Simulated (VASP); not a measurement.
# CuI: a GW gap and what it depends on, part 2 of 2

How far does the GW correction to the gap of CuI depend on the settings? The starting structure is a measured crystal structure from the Crystallography Open Database. Cell and atoms stay as given.

VASP 6.6.1.

Results so far: G0W0 (response cutoff 100 eV, 4×4×4 mesh) 2.30 eV; G0W0 (response cutoff 160 eV, 4×4×4 mesh) 2.18 eV; G0W0 (response cutoff 240 eV, 4×4×4 mesh) 2.15 eV.

The database entry behind the starting cell differs from later determinations by our own check (about 0.4 % short), so it need not match the best structure at ambient conditions.

## 5. GW0 with iterated eigenvalues (response cutoff 160 eV, 4×4×4 mesh)

Level of this step: evGW0 on LDA; plane waves and PAW (I_GW, Cu_GW) (VASP).

It reads the orbitals and their derivatives (WAVECAR and WAVEDER) of a run with the empty bands, which follows a ground-state run; neither is shown.

INCAR

```
SYSTEM = CuI
PREC = Accurate
ENCUT = 440
ISMEAR = 0
SIGMA = 0.01
LREAL = .FALSE.
GGA = CA
NBANDS = 256
LASPH = .TRUE.
ALGO = EVGW0
NELMGW = 4
ENCUTGW = 160
NOMEGA = 40
PRECFOCK = Fast
NBANDSGW = 20
LWAVE = .FALSE.
LCHARG = .FALSE.
```

POSCAR

```
CuI
1.0
    0.0000000000      3.0160000000      3.0160000000
    3.0160000000      0.0000000000      3.0160000000
    3.0160000000      3.0160000000      0.0000000000
I Cu
1 1
Direct
    0.0000000000      0.0000000000      0.0000000000
    0.7500000000      0.7500000000      0.7500000000
```

KPOINTS

```
Automatic mesh
0
Gamma
4 4 4
0 0 0
```

PAW data sets: I_GW and Cu_GW (LDA family, release 64).

The run is started by

```sh
$ mpirun -np 4 vasp_std
```

The program printed:

```text
[banner, memory and clock lines left out]
running    4 mpi-ranks, on    1 nodes
[...]
[... a notice as in an earlier step ...]

 LDA part: xc-table for (Slater(with rela. corr.)+CA(PZ))
 , standard interpolation
 found WAVECAR, reading the header
 POSCAR, INCAR and KPOINTS ok, starting setup
[...]
reading WAVECAR
 the WAVECAR file was read successfully
 initial charge from wavefunction
 available memory per node:    110.28 GB, setting MAXMEM to    112923

 The Fermi energy was updated, please check that it is located mid-gap
 values below the HOMO (VB) or above the LUMO (CB) will cause erroneous energies
 E-fermi :   4.3636

 calculate exact exchange contribution
 the WAVEDER file was read successfully
energies w=
    0.000    0.000    0.425    0.000    0.847    0.000    1.264    0.000
    1.674    0.000    2.076    0.000    2.469    0.000    2.854    0.000
    3.230    0.000    3.598    0.000    3.960    0.000    4.317    0.000
[...]
total number of BLAS operations        814.84 Gflops
NQ=   4    0.2500    0.2500    0.0000,
|.........|.........|.........|.........|.........|.........|.........|.........
 performed       2243000 updates of chi_q(r,r)
 total number of BLAS operations       1162.66 Gflops
NQ=   5    0.5000    0.2500    0.0000,
|.........|.........|.........|.........|.........|.........|.........|.........
 performed       3121000 updates of chi_q(r,r)
 total number of BLAS operations       1612.50 Gflops
NQ=   6   -0.2500    0.2500    0.0000,
|.........|.........|.........|.........|.........|.........|.........|.........
 performed       3917000 updates of chi_q(r,r)
 total number of BLAS operations       2030.12 Gflops
NQ=   7    0.5000    0.5000    0.0000,
|.........|.........|.........|.........|.........|.........|.........|.........
 performed       4426000 updates of chi_q(r,r)
 total number of BLAS operations       2293.25 Gflops
NQ=   8   -0.2500    0.5000    0.2500,
|.........|.........|.........|.........|.........|.........|.........|.........
 performed       5058000 updates of chi_q(r,r)
 total number of BLAS operations       2614.69 Gflops
 resolving degeneracies of screened two electron integrals

 calculate QP shifts <psi_nk| G(iteration)W_0 |psi_nk>: iteration 4
 entering main loop
```

It took 8.2 min on 4 MPI ranks of Intel Xeon 6975P-C (Granite Rapids), shared host; peak memory 1.2 GiB.

Parts of OUTCAR (step 5):

```text
 QP shifts <psi_nk| G(iteration)W_0 |psi_nk>: iteration 2
 k-point   1 :       0.0000    0.0000    0.0000
  band No. old QP-enery  QP-energies   sigma(KS)   T+V_ion+V_H  V^pw_x(r,r')   Z            occupation Imag(sigma)
    ...
      6       1.2932       1.0901     -20.0003      20.9715     -28.3298       0.6308       2.0000      -0.1343
      7       3.2650       3.1154     -17.8157      20.8684     -22.6528       0.7046       2.0000      -0.1714
      8       3.2650       3.1154     -17.8157      20.8684     -22.6528       0.7046       2.0000      -0.1714
      9       3.2650       3.1154     -17.8157      20.8684     -22.6528       0.7046       2.0000      -0.1714
     10       5.4410       5.5178      -9.1535      14.6928      -5.0009       0.7813       0.0000      -0.2884
     11       9.1029       9.1714      -9.2130      18.4058      -4.8214       0.7631       0.0000      -0.2072
     12       9.1029       9.1714      -9.2130      18.4058      -4.8214       0.7631       0.0000      -0.2072
     13       9.1029       9.1714      -9.2130      18.4058      -4.8214       0.7631       0.0000      -0.2072
    ...

 QP shifts <psi_nk| G(iteration)W_0 |psi_nk>: iteration 3
 k-point   1 :       0.0000    0.0000    0.0000
  band No. old QP-enery  QP-energies   sigma(KS)   T+V_ion+V_H  V^pw_x(r,r')   Z            occupation Imag(sigma)
    ...
      6       1.0901       1.0200     -19.9926      20.9715     -28.3298       0.6306       2.0000      -0.1375
      7       3.1154       3.0716     -17.8150      20.8684     -22.6528       0.7064       2.0000      -0.1738
      8       3.1154       3.0716     -17.8150      20.8684     -22.6528       0.7064       2.0000      -0.1738
      9       3.1154       3.0716     -17.8150      20.8684     -22.6528       0.7064       2.0000      -0.1738
     10       5.5178       5.5272      -9.1629      14.6928      -5.0009       0.7815       0.0000      -0.2897
     11       9.1714       9.1820      -9.2205      18.4058      -4.8214       0.7632       0.0000      -0.2073
     12       9.1714       9.1820      -9.2205      18.4058      -4.8214       0.7632       0.0000      -0.2073
     13       9.1714       9.1820      -9.2205      18.4058      -4.8214       0.7632       0.0000      -0.2073
    ...

 QP shifts <psi_nk| G(iteration)W_0 |psi_nk>: iteration 4
 k-point   1 :       0.0000    0.0000    0.0000
  band No. old QP-enery  QP-energies   sigma(KS)   T+V_ion+V_H  V^pw_x(r,r')   Z            occupation Imag(sigma)
    ...
      6       1.0200       0.9962     -19.9893      20.9715     -28.3298       0.6304       2.0000      -0.1385
      7       3.0716       3.0580     -17.8160      20.8684     -22.6528       0.7067       2.0000      -0.1747
      8       3.0716       3.0580     -17.8160      20.8684     -22.6528       0.7067       2.0000      -0.1747
      9       3.0716       3.0580     -17.8160      20.8684     -22.6528       0.7067       2.0000      -0.1747
     10       5.5272       5.5279      -9.1647      14.6928      -5.0009       0.7817       0.0000      -0.2900
     11       9.1820       9.1832      -9.2222      18.4058      -4.8214       0.7633       0.0000      -0.2074
     12       9.1820       9.1832      -9.2222      18.4058      -4.8214       0.7633       0.0000      -0.2074
     13       9.1820       9.1832      -9.2222      18.4058      -4.8214       0.7633       0.0000      -0.2074
    ...

[... 3 parts as in an earlier step ...]

[... 1 further part left out ...]
[key lines of the parts left out:]
E-fermi :   4.3636
```

GW0 with iterated eigenvalues (response cutoff 160 eV, 4×4×4 mesh): the quasiparticle gap on this mesh is 2.470 eV, +1.473 eV from the LDA gap on the same points, with 256 bands.

## 6. All runs side by side

```csv
run,LDA gap on the mesh (eV),GW gap (eV),correction (eV),bands
"G0W0 (response cutoff 100 eV, 4×4×4 mesh)",0.997,2.297,1.3,128
"G0W0 (response cutoff 160 eV, 4×4×4 mesh)",0.997,2.176,1.179,256
"G0W0 (response cutoff 240 eV, 4×4×4 mesh)",0.997,2.154,1.157,464
"GW0 with iterated eigenvalues (response cutoff 160 eV, 4×4×4 mesh)",0.997,2.47,1.473,256
```

## 7. Results

```yaml
gap_g0w0_response_cutoff_100_ev_4x4x4_mesh: 2.297 eV
gap_g0w0_response_cutoff_160_ev_4x4x4_mesh: 2.176 eV
gap_g0w0_response_cutoff_240_ev_4x4x4_mesh: 2.154 eV
gap_gw0_with_iterated_eigenvalues_response_cutoff_160_ev_4x4x4_mesh: 2.470 eV
```

The correction to the LDA gap of CuI is +1.300 eV at a response cutoff of 100 eV, +1.179 eV at a response cutoff of 160 eV, +1.157 eV at a response cutoff of 240 eV. The number of bands rises with the cutoff. Iterating the eigenvalues in G raises the gap by +0.294 eV. Spin-orbit coupling is left out, which with elements this heavy can change the gap by tenths of an eV or more. From a response cutoff of 160 to 240 eV the correction still moves by -0.022 eV, so cutoff and bands aren't shown to be converged. The LDA gap along the bands, from another run on this structure, is 1.031 eV. On the 4×4×4 mesh it is 0.997 eV, lower, since the two runs differ in mesh, cutoff and data sets. Further runs on this material are not shown.

## Rerun on a finer frequency grid

The main run discussed here is shown in an earlier part, not in this one.

VASP gave no warning about it, but the frequency grid of the run of G0W0 on LDA for CuI with 128 bands and a gap of 2.297 eV is coarse. NOMEGA = 40 has to cover frequencies up to 188 eV, and near 10 eV its points are 0.60 eV apart. A coarse grid also brings a wide broadening, because the default CSHIFT goes as OMEGAMAX/NOMEGA, and that shifts the quasiparticle levels.

The rerun takes more frequencies, sets the end of the grid's dense part (OMEGAMAX), and fixes CSHIFT so that grid and broadening can be tested one at a time. After a fresh ground state and empty bands, the GW step runs with these changes:

```diff
-NOMEGA = 40
+NOMEGA = 384
+MAXMEM = 1400
+OMEGAMAX = 30
+CSHIFT = 0.2
```

MAXMEM only caps each rank's memory. Started by `mpirun -np 8 vasp_std`, it gives these band edges in OUTCAR:

```text
 k-point   1 :       0.0000    0.0000    0.0000
  band No.  KS-energies  QP-energies   sigma(KS)   V_xc(KS)     V^pw_x(r,r')   Z            occupation Imag(sigma)
    ...
      9       3.8649       3.3675     -17.7162     -17.0035     -22.6527       0.6980       2.0000       0.0667
     10       4.8622       5.5877      -8.8777      -9.8306      -5.0009       0.7613       0.0000      -0.0545
```

One finer run alone wouldn't show convergence, so it is part of a series:

| run | NOMEGA | OMEGAMAX (eV) | CSHIFT (eV) | spacing near 10 eV (eV) | gap (eV) | wall time |
| --- | --- | --- | --- | --- | --- | --- |
| first run | 40 | default | default | 0.60 | 2.297 | 58 s |
| the same again | 40 | default | default | 0.60 | 2.297 | 34 s |
| test | 192 | 30 | 0.4 | 0.30 | 2.283 | 41 s |
| test | 192 | 30 | 0.2 | 0.30 | 2.219 | 41 s |
| rerun | 384 | 30 | 0.2 | 0.15 | 2.220 | 39 s |
| test | 384 | 30 | 0.1 | 0.15 | 2.203 | 46 s |

Doubling the grid from 192 to 384 points moves the gap by 2 meV. Halving the broadening from 0.4 to 0.2 eV moves it by 64 meV, and halving it again by 17 meV. That leaves about 0.04 eV of doubt from the frequency integration. Differences are taken before rounding. The first run was on 4 MPI ranks of Intel Xeon 6975P-C (Granite Rapids), shared host. The new runs used another build of VASP 6.6.1, on 8 MPI ranks of AMD EPYC (Zen 5) in a virtual machine, shared host.

Each of these GW runs was repeated in this way:

| run | first gap (eV) | rerun (eV) | change (eV) | NOMEGA | last doubling (eV) | wall time, on various hosts |
| --- | --- | --- | --- | --- | --- | --- |
| G0W0 on LDA, 128 bands, ENCUTGW 100 eV | 2.297 | 2.220 | -0.077 | 40 → 384 | +0.002 | 58 s (4 ranks) → 39 s (8 ranks) |
| G0W0 on LDA, 256 bands, ENCUTGW 160 eV | 2.176 | 2.110 | -0.066 | 40 → 384 | +0.006 | 2.2 min (4 ranks) → 1.8 min (8 ranks) |
| evGW0 on LDA, 256 bands, ENCUTGW 160 eV (step 5) | 2.470 | 2.406 | -0.064 | 40 → 384 | +0.007 | 8.2 min (4 ranks) → 5.4 min (8 ranks) |
| G0W0 on LDA, 464 bands, ENCUTGW 240 eV | 2.154 | 2.081 | -0.073 | 40 → 384 | +0.003 | 5.8 min (4 ranks) → 3.3 min (16 ranks) |

The coarse grids put every gap too high, by 0.06 to 0.08 eV. The reruns' values replace them. Differences between these gaps change by up to 0.014 eV. Any other number above that rests on the quasiparticle levels is still that of the coarse grid. The reruns keep the bands, response cutoff and k mesh of the first, so they say nothing about convergence in those.

[Lines on the potential files, build, host, timing and source positions are cut from VASP's logs without a mark.]

[Logs are printed without paths, hosts, clocks, repeated set-up lines and the standing remarks that a program may print on its own settings, such as how far it seeks lower states.]

[Hosts, paths, dates, database ids (printed as entryN), source tags and the programs' standing remarks are cut or masked in the printed files.]
